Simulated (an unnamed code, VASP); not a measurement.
# MoS2 in two plane-wave programs

Wanted: the spread between two codes on one cell, functional and k mesh. The cell is taken from a series of runs on this material, whose earlier steps may have relaxed, scaled, displaced or heated it; both programs get it as it stands.

Main program and level: unnamed code; plane waves, with VASP 6.6.1 beside it; PBEsol.

### Step 1. Set-up

The cell holds 3 atoms: 1 Mo and 2 S. Its edges and angles: a = 3.113 Å, b = 3.113 Å, c = 29.504 Å, α = 90.0°, β = 90.0°, γ = 120.0°. It derives from MoS2. Vacuum lies along c.

### Step 2. VASP: zone-centre phonons, PBEsol

Second derivatives magnify differences that forces hide, and they need a tight electronic threshold.

Lines of VASP's logs that name or quote its potential files are left out.

The input, INCAR:

```
SYSTEM = MoS2
PREC = Accurate
ENCUT = 500
EDIFF = 1E-08
NELM = 120
ISMEAR = 1
SIGMA = 0.2
LREAL = .FALSE.
ALGO = Normal
GGA = PS
NBANDS = 19
LASPH = .TRUE.
LORBIT = 11
LWAVE = .FALSE.
LCHARG = .FALSE.
ISIF = 2
LDIPOL = .TRUE.
IDIPOL = 3
DIPOL = 0.5 0.5 0.339
LVHAR = .TRUE.
IBRION = 8
GGA_COMPAT = .FALSE.
NELMDL = -8
KPAR = 2
```

The input, POSCAR:

```
MoS2
1.0
    3.1127453568      0.0000000000      0.0000000000
   -1.5563726784      2.6957165545      0.0000000000
    0.0000000000      0.0000000000     29.5040000000
Mo S
1 2
Direct
    0.0000000000      0.0000000000      0.3389370933
    0.3333333333      0.6666666667      0.3933579843
    0.6666666667      0.3333333333      0.2845162023
```

The input, KPOINTS:

```
Automatic mesh
0
Gamma
18 18 1
0 0 0
```

PAW data sets: Mo_sv and S (PBE family, release 64).

The run is started by

```bash
mpirun -np 2 vasp_std
```

Numbers of over 12 decimals in the logs are rounded to 6 here.

The program printed:

```text
[banner, memory and clock lines left out]
running    2 mpi-ranks, on    1 nodes
 distrk:  each k-point on    1 cores,    2 groups
 distr:  one band on    1 cores,    1 groups

 POSCAR found type information on POSCAR MoS
 POSCAR found :  2 types and       3 ions
|                                                                             |
|               ----> ADVICE to this user running VASP <----                  |
|                                                                             |
|     You enforced a specific xc type in the INCAR file but a different       |
|     [... a line on the potential file left out ...]
|     I HOPE YOU KNOW WHAT YOU ARE DOING!                                     |
|                                                                             |

 LDA part: xc-table for (Slater+PW92), standard interpolation
 POSCAR, INCAR and KPOINTS ok, starting setup
 FFT: planning ... GRIDC
 FFT: planning ... GRID_SOFT
 FFT: planning ... GRID
 WAVECAR not read
 entering main loop
       N       E                     dE             d eps       ncg     rms          rms(c)
DAV:   1     0.146546601017E+03    0.14655E+03   -0.12741E+04  1998   0.998E+02
DAV:   2    -0.117437669353E+02   -0.15829E+03   -0.15501E+03  2017   0.214E+02
DAV:   3    -0.239140060937E+02   -0.12170E+02   -0.12092E+02  1909   0.554E+01
DAV:   4    -0.240805491534E+02   -0.16654E+00   -0.16574E+00  1893   0.696E+00
DAV:   5    -0.240840439144E+02   -0.34948E-02   -0.34941E-02  1914   0.992E-01
DAV:   6    -0.240841715611E+02   -0.12765E-03   -0.12764E-03  1921   0.172E-01
DAV:   7    -0.240841776393E+02   -0.60782E-05   -0.60781E-05  1945   0.335E-02
DAV:   8    -0.240841779778E+02   -0.33858E-06   -0.33835E-06  1943   0.735E-03    0.250E+01
DAV:   9    -0.231595831389E+02    0.92459E+00   -0.14469E+01  1462   0.214E+01    0.948E+00
DAV:  10    -0.230793797851E+02    0.80203E-01   -0.11592E+01  1483   0.175E+01    0.715E+00
DAV:  11    -0.225727587593E+02    0.50662E+00   -0.27675E+00  1477   0.885E+00    0.176E+00
DAV:  12    -0.225792503189E+02   -0.64916E-02   -0.91993E-02  1688   0.181E+00    0.100E+00
DAV:  13    -0.225710964699E+02    0.81538E-02   -0.45184E-02  1580   0.120E+00    0.177E-01
DAV:  14    -0.225708617953E+02    0.23467E-03   -0.15038E-03  1692   0.242E-01    0.710E-02
[...]
DAV:  23    -0.225712007864E+02   -0.12268E-04   -0.50071E-07  1623   0.258E-03    0.363E-04
DAV:  24    -0.225712045580E+02   -0.37716E-05   -0.73164E-08  1706   0.830E-04    0.281E-04
DAV:  25    -0.225712066995E+02   -0.21415E-05   -0.41803E-08  1444   0.520E-04    0.973E-05
DAV:  26    -0.225712073434E+02   -0.64386E-06   -0.47891E-09  1437   0.200E-04    0.543E-05
DAV:  27    -0.225712076216E+02   -0.27821E-06   -0.16542E-09  1194   0.179E-04    0.433E-05
DAV:  28    -0.225712076639E+02   -0.42302E-07    0.47421E-10  1160   0.547E-05    0.382E-05
DAV:  29    -0.225712076792E+02   -0.15283E-07    0.55298E-10   969   0.387E-05    0.879E-06
DAV:  30    -0.225712076830E+02   -0.38581E-08    0.63171E-10   953   0.250E-05
   1 F= -.22571208E+02 E0= -.22571789E+02  d E =0.174438E-02
 Linear response reoptimize wavefunctions to high precision
DAV:   1    -0.225712076845E+02   -0.14443E-08    0.64248E-10  1028   0.952E-06
DAV:   2    -0.225712076845E+02   -0.14552E-10    0.66752E-10   937   0.364E-06
 Linear response DOF=           4
 Linear response progress:
  Degree of freedom:   1/  4
       N       E                     dE             d eps       ncg     rms          rms(c)
RMM:   1    -0.768896249391E+00   -0.76890E+00    0.35890E+00  3735   0.205E+01
RMM:   2    -0.565570347338E+00    0.20333E+00   -0.27914E-01  5203   0.367E+00    0.136E-01
RMM:   3    -0.565080782984E+00    0.48956E-03   -0.62997E-03  6895   0.507E-01    0.705E-02
RMM:   4    -0.564084639181E+00    0.99614E-03   -0.67809E-04  7583   0.165E-01    0.263E-02
RMM:   5    -0.563887805356E+00    0.19683E-03   -0.11844E-04  8021   0.528E-02    0.693E-03
RMM:   6    -0.563920381516E+00   -0.32576E-04   -0.20658E-05  7474   0.183E-02    0.356E-03
RMM:   7    -0.563936090109E+00   -0.15709E-04   -0.16807E-05  7429   0.840E-03    0.154E-03
RMM:   8    -0.563960363304E+00   -0.24273E-04   -0.98015E-06  7088   0.452E-03    0.513E-04
RMM:   9    -0.563956946678E+00    0.34166E-05   -0.36677E-06  7495   0.211E-03    0.116E-04
RMM:  10    -0.563958360211E+00   -0.14135E-05   -0.35219E-06  8122   0.106E-03    0.659E-05
RMM:  11    -0.563960164879E+00   -0.18047E-05   -0.24723E-06  7371   0.624E-04    0.126E-05
RMM:  12    -0.563960215794E+00   -0.50915E-07   -0.16384E-06  8500   0.327E-04    0.138E-05
RMM:  13    -0.563960435302E+00   -0.21951E-06   -0.16367E-06  7875   0.192E-04    0.101E-05
RMM:  14    -0.563960849794E+00   -0.41449E-06   -0.99696E-07  7423   0.131E-04    0.335E-06
RMM:  15    -0.563960653786E+00    0.19601E-06   -0.14582E-07  6972   0.734E-05    0.392E-06
RMM:  16    -0.563960772950E+00   -0.11916E-06   -0.14884E-07  7596   0.486E-05    0.110E-06
RMM:  17    -0.563960798713E+00   -0.25764E-07   -0.21710E-07  8334   0.300E-05    0.848E-07
RMM:  18    -0.563960817946E+00   -0.19233E-07   -0.14455E-07  7653   0.206E-05    0.541E-07
RMM:  19    -0.563960836790E+00   -0.18844E-07   -0.11035E-07  7518   0.154E-05    0.827E-08
 first order change of Fermi-energy   0.21596E-03
 force on displaced ion       1 direction 1 :  -8.188   0.000   0.000
 Linear response progress:
  Degree of freedom:   2/  4
       N       E                     dE             d eps       ncg     rms          rms(c)
RMM:   1    -0.934615679592E+00   -0.93462E+00    0.42632E+00  1752   0.203E+01
RMM:   2    -0.764849311846E+00    0.16977E+00   -0.28904E-01  2310   0.354E+00    0.601E-01
RMM:   3    -0.743132331342E+00    0.21717E-01   -0.12840E-01  2728   0.128E+00    0.488E-01
RMM:   4    -0.727836155797E+00    0.15296E-01   -0.11600E-02  2524   0.468E-01    0.151E-01
RMM:   5    -0.727497333000E+00    0.33882E-03   -0.23087E-03  2852   0.182E-01    0.100E-01
RMM:   6    -0.727753380064E+00   -0.25605E-03   -0.25591E-04  2706   0.699E-02    0.443E-02
RMM:   7    -0.727992130670E+00   -0.23875E-03   -0.14161E-04  2853   0.451E-02    0.129E-02
RMM:   8    -0.728056219566E+00   -0.64089E-04   -0.11920E-05  3040   0.172E-02    0.848E-03
RMM:   9    -0.728277382251E+00   -0.22116E-03   -0.21459E-05  2511   0.164E-02    0.659E-03
RMM:  10    -0.728360170899E+00   -0.82789E-04   -0.32483E-06  2701   0.828E-03    0.216E-03
RMM:  11    -0.728423393849E+00   -0.63223E-04   -0.52537E-06  2615   0.626E-03    0.139E-03
RMM:  12    -0.728468688375E+00   -0.45295E-04    0.90933E-07  2716   0.452E-03    0.726E-04
RMM:  13    -0.728473659403E+00   -0.49710E-05    0.23958E-07  2760   0.321E-03    0.450E-04
RMM:  14    -0.728469757206E+00    0.39022E-05    0.12242E-08  2912   0.966E-04    0.316E-04
[...]
RMM:  20    -0.728438762983E+00    0.30836E-06    0.11678E-07  2695   0.648E-05    0.912E-06
RMM:  21    -0.728438813853E+00   -0.50870E-07    0.81821E-09  2788   0.342E-05    0.343E-06
RMM:  22    -0.728439134019E+00   -0.32017E-06    0.24322E-08  2740   0.228E-05    0.405E-06
RMM:  23    -0.728439462849E+00   -0.32883E-06    0.93329E-09  2735   0.195E-05    0.606E-06
RMM:  24    -0.728439672772E+00   -0.20992E-06    0.17766E-08  2671   0.158E-05    0.244E-06
RMM:  25    -0.728439790428E+00   -0.11766E-06    0.14448E-08  2527   0.124E-05    0.684E-07
RMM:  26    -0.728439827233E+00   -0.36805E-07    0.10641E-08  2497   0.106E-05    0.459E-07
RMM:  27    -0.728439828470E+00   -0.12368E-08    0.15362E-08  2291   0.910E-06    0.959E-08
 first order change of Fermi-energy   0.23898E+00
 force on displaced ion       1 direction 3 :  -0.000   0.000 -57.288
 Linear response progress:
  Degree of freedom:   3/  4
       N       E                     dE             d eps       ncg     rms          rms(c)
RMM:   1    -0.103114538382E+00   -0.10311E+00   -0.12433E-01 15423   0.175E+00
RMM:   2    -0.899552845648E-01    0.13159E-01   -0.11780E-02 10486   0.551E-01    0.116E-01
RMM:   3    -0.903544546684E-01   -0.39917E-03   -0.55802E-04 10461   0.124E-01    0.647E-02
RMM:   4    -0.906395845475E-01   -0.28513E-03   -0.10410E-04 10689   0.519E-02    0.128E-02
RMM:   5    -0.906173557552E-01    0.22229E-04   -0.34800E-06 11268   0.120E-02    0.561E-03
RMM:   6    -0.905973124742E-01    0.20043E-04    0.62512E-07 11173   0.407E-03    0.201E-03
RMM:   7    -0.906073499339E-01   -0.10037E-04   -0.40096E-07 10529   0.161E-03    0.768E-04
RMM:   8    -0.906082031332E-01   -0.85320E-06   -0.81387E-08 10888   0.629E-04    0.289E-04
RMM:   9    -0.906078085710E-01    0.39456E-06   -0.14717E-08 11901   0.172E-04    0.107E-04
RMM:  10    -0.906074305876E-01    0.37798E-06   -0.34560E-08 11082   0.672E-05    0.263E-05
RMM:  11    -0.906073913906E-01    0.39197E-07   -0.37098E-08 12029   0.351E-05    0.614E-06
RMM:  12    -0.906074147591E-01   -0.23369E-07   -0.58115E-09 11527   0.145E-05    0.322E-06
RMM:  13    -0.906074316751E-01   -0.16916E-07    0.38042E-09 11146   0.112E-05    0.907E-07
RMM:  14    -0.906074249757E-01    0.66994E-08    0.53094E-09  9616   0.819E-06    0.473E-07
 first order change of Fermi-energy   0.14972E-03
 force on displaced ion       2 direction 1 :  -6.179   0.001  -0.001
 Linear response progress:
  Degree of freedom:   4/  4
       N       E                     dE             d eps       ncg     rms          rms(c)
RMM:   1    -0.221086817492E+00   -0.22109E+00   -0.31776E-01  3641   0.239E+00
RMM:   2    -0.156474087044E+00    0.64613E-01   -0.25130E-02  2387   0.852E-01    0.444E-01
RMM:   3    -0.152780277231E+00    0.36938E-02   -0.26039E-02  2504   0.535E-01    0.345E-01
RMM:   4    -0.149503664150E+00    0.32766E-02   -0.29037E-03  2150   0.227E-01    0.164E-01
RMM:   5    -0.149735509902E+00   -0.23185E-03   -0.33065E-04  2304   0.898E-02    0.636E-02
RMM:   6    -0.150010957756E+00   -0.27545E-03   -0.95029E-05  2245   0.538E-02    0.337E-02
RMM:   7    -0.149989651012E+00    0.21307E-04   -0.26462E-05  2244   0.322E-02    0.131E-02
RMM:   8    -0.150099434188E+00   -0.10978E-03   -0.41841E-06  2447   0.101E-02    0.285E-03
RMM:   9    -0.150124596775E+00   -0.25163E-04   -0.76268E-09  2441   0.269E-03    0.216E-03
RMM:  10    -0.150204487383E+00   -0.79891E-04   -0.25117E-06  2348   0.485E-03    0.940E-04
RMM:  11    -0.150223237286E+00   -0.18750E-04    0.85436E-07  2334   0.177E-03    0.780E-04
RMM:  12    -0.150241902112E+00   -0.18665E-04   -0.71798E-07  2464   0.204E-03    0.319E-04
RMM:  13    -0.150240182690E+00    0.17194E-05    0.50806E-07  2398   0.585E-04    0.195E-04
RMM:  14    -0.150241847149E+00   -0.16645E-05   -0.51409E-07  2595   0.107E-03    0.120E-04
[...]
RMM:  19    -0.150235043452E+00    0.38909E-06   -0.30756E-08  2520   0.488E-05    0.652E-06
RMM:  20    -0.150234988624E+00    0.54828E-07   -0.25771E-08  2403   0.245E-05    0.234E-06
RMM:  21    -0.150235033646E+00   -0.45022E-07   -0.10226E-08  2380   0.143E-05    0.166E-06
RMM:  22    -0.150235085593E+00   -0.51947E-07    0.23363E-09  2203   0.126E-05    0.133E-06
RMM:  23    -0.150235214595E+00   -0.12900E-06    0.56114E-09  2289   0.118E-05    0.696E-07
RMM:  24    -0.150235267627E+00   -0.53032E-07   -0.54407E-09  2124   0.843E-06    0.451E-07
RMM:  25    -0.150235301208E+00   -0.33581E-07   -0.92870E-09  2137   0.870E-06    0.202E-07
RMM:  26    -0.150235305399E+00   -0.41915E-08   -0.50101E-10  1629   0.738E-06    0.142E-07
 first order change of Fermi-energy  -0.45715E+00
 force on displaced ion       2 direction 3 :  -0.000   0.000  -6.140
 Linear response finished
```

Parts of OUTCAR (step 2):

```text
ion  position               nearest neighbor table
   1  0.000  0.000  0.339-   3 2.41   2 2.41   3 2.41   2 2.41   3 2.41   2 2.41
   2  0.333  0.667  0.393-   1 2.41   1 2.41   1 2.41
   3  0.667  0.333  0.285-   1 2.41   1 2.41   1 2.41

  LATTYP: Found a hexagonal cell.
 ALAT       =     3.1127453568
 C/A-ratio  =     9.4784496058

 Subroutine GETGRP returns: Found 12 space group operations
 (whereof  6 operations were pure point group operations)

The static configuration has the point symmetry C_3v.
 The point group associated with its full space group is D_3d.

 Found     37 irreducible k-points:

   k-points           NKPTS =     37   k-points in BZ     NKDIM =     37   number of bands    NBANDS=     19

   dimension x,y,z NGX =    24 NGY =   24 NGZ =  216
   dimension x,y,z NGXF=    48 NGYF=   48 NGZF=  432

   ENCUT  =  500.0 eV  36.75 Ry    6.06 a.u.   5.68  5.68 53.79*2*pi/ulx,y,z

   NELECT =      26.0000    total number of electrons

 k-points in reciprocal lattice and weights: Automatic mesh
   0.00000000  0.00000000  0.00000000       0.003
   0.05555556  0.00000000  0.00000000       0.019
   0.11111111  0.00000000  0.00000000       0.019
   0.16666667  0.00000000  0.00000000       0.019
   0.22222222 -0.00000000  0.00000000       0.019
   0.27777778 -0.00000000  0.00000000       0.019
   0.33333333  0.00000000  0.00000000       0.019
   0.38888889 -0.00000000  0.00000000       0.019
   0.44444444 -0.00000000  0.00000000       0.019
[...]
0.33333333  0.27777778  0.00000000       0.037
   0.33333333  0.33333333  0.00000000       0.006

 dipolmoment           0.000000      0.000000      0.000000 electrons x Angstroem

 average (electrostatic) potential at core
       1 -84.5269       2 -94.4993       3 -94.4993

  Total        0.0044621      0.0044621     -0.0132052     -0.0000000      0.0000000     -0.0000000
  in kB        0.0288771      0.0288771     -0.0854587     -0.0000000      0.0000000     -0.0000000
  external PRESSURE =      -0.0092348 kB  Pullay stress =       0.0000000 kB

  energy-cutoff  :      500.00
  volume of cell :      247.57
      direct lattice vectors                 reciprocal lattice vectors
     3.112745357  0.000000000  0.000000000     0.321259816  0.185479441  0.000000000
    -1.556372678  2.695716555  0.000000000     0.000000000  0.370958882  0.000000000
     0.000000000  0.000000000 29.504000000     0.000000000  0.000000000  0.033893709

 POSITION                                       TOTAL-FORCE (eV/Angst)
 -----------------------------------------------------------------------------------
      0.00000      0.00000     10.00000        -0.000000      0.000000      0.000000
     -0.00000      1.79714     11.60563        -0.000000     -0.000000      0.003066
      1.55637      0.89857      8.39437         0.000000      0.000000     -0.003066
 -----------------------------------------------------------------------------------
    total drift:                               -0.000000     -0.000000      0.000021

 Eigenvectors and eigenvalues of the dynamical matrix
 ----------------------------------------------------

   1 f  =   13.292461 THz    83.518997 2PiTHz  443.388778 cm-1    54.973177 meV
             X         Y         Z           dx          dy          dz
      0.000000  0.000000 10.000000     0.000000   -0.000000    0.931639
     -0.000000  1.797144 11.605634     0.000000    0.000000   -0.256952
      1.556373  0.898572  8.394366    -0.000000   -0.000000   -0.256952

   2 f  =   10.911031 THz    68.556030 2PiTHz  363.952822 cm-1    45.124379 meV
             X         Y         Z           dx          dy          dz
      0.000000  0.000000 10.000000    -0.000000   -0.000000   -0.000000
     -0.000000  1.797144 11.605634    -0.000000   -0.000000    0.707107
      1.556373  0.898572  8.394366     0.000000    0.000000   -0.707107

   3 f  =    7.946550 THz    49.929647 2PiTHz  265.068381 cm-1    32.864276 meV
             X         Y         Z           dx          dy          dz
      0.000000  0.000000 10.000000     0.000000   -0.000000    0.000000
     -0.000000  1.797144 11.605634    -0.707107    0.000413   -0.000000
      1.556373  0.898572  8.394366     0.707107   -0.000413    0.000000

   4 f  =    7.946550 THz    49.929647 2PiTHz  265.068381 cm-1    32.864276 meV
             X         Y         Z           dx          dy          dz
      0.000000  0.000000 10.000000    -0.000000   -0.000000   -0.000000
     -0.000000  1.797144 11.605634     0.000413    0.707107   -0.000000
      1.556373  0.898572  8.394366    -0.000413   -0.707107   -0.000000

   5 f  =    7.203699 THz    45.262176 2PiTHz  240.289535 cm-1    29.792092 meV
             X         Y         Z           dx          dy          dz
      0.000000  0.000000 10.000000    -0.633994    0.000097    0.000000
     -0.000000  1.797144 11.605634     0.546833   -0.000084   -0.000000
      1.556373  0.898572  8.394366     0.546833   -0.000084    0.000000

   6 f  =    7.203699 THz    45.262176 2PiTHz  240.289535 cm-1    29.792092 meV
             X         Y         Z           dx          dy          dz
      0.000000  0.000000 10.000000     0.000097    0.633994   -0.000000
     -0.000000  1.797144 11.605634    -0.000084   -0.546833    0.000000
      1.556373  0.898572  8.394366    -0.000084   -0.546833   -0.000000

   7 f/i=    0.009575 THz     0.060165 2PiTHz    0.319404 cm-1     0.039601 meV
             X         Y         Z           dx          dy          dz
      0.000000  0.000000 10.000000    -0.531803    0.561460    0.000000
     -0.000000  1.797144 11.605634    -0.308284    0.325476    0.000000
      1.556373  0.898572  8.394366    -0.308284    0.325476    0.000000

   8 f/i=    0.009575 THz     0.060165 2PiTHz    0.319404 cm-1     0.039601 meV
             X         Y         Z           dx          dy          dz
      0.000000  0.000000 10.000000    -0.561460   -0.531803   -0.000000
     -0.000000  1.797144 11.605634    -0.325476   -0.308284   -0.000000
      1.556373  0.898572  8.394366    -0.325476   -0.308284   -0.000000

   9 f/i=    7.496811 THz    47.103850 2PiTHz  250.066682 cm-1    31.004303 meV
             X         Y         Z           dx          dy          dz
      0.000000  0.000000 10.000000     0.000000    0.000000   -0.363385
     -0.000000  1.797144 11.605634     0.000000    0.000000   -0.658768
      1.556373  0.898572  8.394366     0.000000    0.000000   -0.658768

 ELASTIC MODULI CONTR FROM IONIC RELAXATION (kBar)
 Direction    XX          YY          ZZ          XY          YZ          ZX
 --------------------------------------------------------------------------------
 XX        -207.0488   -120.4486   -300.2797     -0.0000    112.0451      0.0000
 YY        -120.4486   -207.0488   -300.2797     -0.0000   -112.0451      0.0000
 ZZ        -300.2797   -300.2797   -550.6478     -0.0000      0.0000      0.0000
 XY          -0.0000     -0.0000     -0.0000    -43.3001      0.0000    101.5110
 YZ         112.0451   -112.0451      0.0000      0.0000   -289.9325     -0.0000
 ZX           0.0000      0.0000      0.0000    101.5110     -0.0000   -237.9784
 --------------------------------------------------------------------------------

 vacuum level on the upper side and lower side of the slab         2.757         2.757
```

This run has no spin polarisation, so a moment on Mo, if there is one, isn't seen. Energies printed during the response cycles are not total energies of the cell. The PAW data sets were made with PBE, which is usual practice but a small mismatch for other functionals.

### A fault in the set-up: the dipole correction in a response run

The input of VASP's phonon run in step 2 combines linear response (IBRION = 8) with the dipole correction (LDIPOL). VASP doesn't warn of that, but in this version the combination can spoil the modes that move atoms along the normal. The modes show it: a free slab can be moved in any direction at no cost, so three of them must be zero, yet only two lie within 10 cm⁻¹ of zero.

The rerun leaves the dipole correction out. Changes to INCAR:

```diff
-LDIPOL = .TRUE.
-IDIPOL = 3
-DIPOL = 0.5 0.5 0.339
-LVHAR = .TRUE.
-KPAR = 2
+KPAR = 4
```

KPAR shares the k points among the ranks. The runs side by side:

| run | LDIPOL |
| --- | --- |
| first run | on |
| rerun | off |
| finite displacements | on |

The modes in cm⁻¹, with imaginary ones negative and each column sorted, so that a row need not be the same vibration throughout:

| no. | first run | rerun | finite displacements |
| --- | --- | --- | --- |
| 1 | -250.1 | -0.4 | -0.4 |
| 2 | -0.3 | -0.3 | -0.4 |
| 3 | -0.3 | -0.3 | -0.2 |
| 4 | 240.3 | 240.3 | 240.2 |
| 5 | 240.3 | 240.3 | 240.2 |
| 6 | 265.1 | 265.1 | 265.1 |
| 7 | 265.1 | 265.1 | 265.1 |
| 8 | 364.0 | 363.6 | 363.6 |
| 9 | 443.4 | 402.0 | 402.0 |

Finite displacements (IBRION = 6) are an independent check, and do work with the dipole correction. Row by row, the rerun and that check differ by at most 0.2 cm⁻¹. Differences are taken before rounding. The first run was on 2 MPI ranks of AMD EPYC 9B14 (Zen 4), shared host. The new runs used another build of VASP 6.6.1, on 4 MPI ranks of AMD EPYC (Zen 3) in a virtual machine, shared host.

Row by row, the first run and the rerun differ most at no. 1 (-250.1 against -0.4 cm⁻¹) and no. 9 (443.4 against 402.0 cm⁻¹). The new values replace the first ones. The other numbers above are still those of the first settings.

[end of part 1 of 2]

[Lines on the potential files, build, host, timing and source positions are cut from VASP's logs without a mark.]

[Logs are printed without paths, hosts, clocks, repeated set-up lines and the standing remarks that a program may print on its own settings, such as how far it seeks lower states.]

[Hosts, paths, dates, database ids (printed as entryN), source tags and the programs' standing remarks are cut or masked in the printed files.]

[VASP runs that did not converge can be left out without a line of their own.]
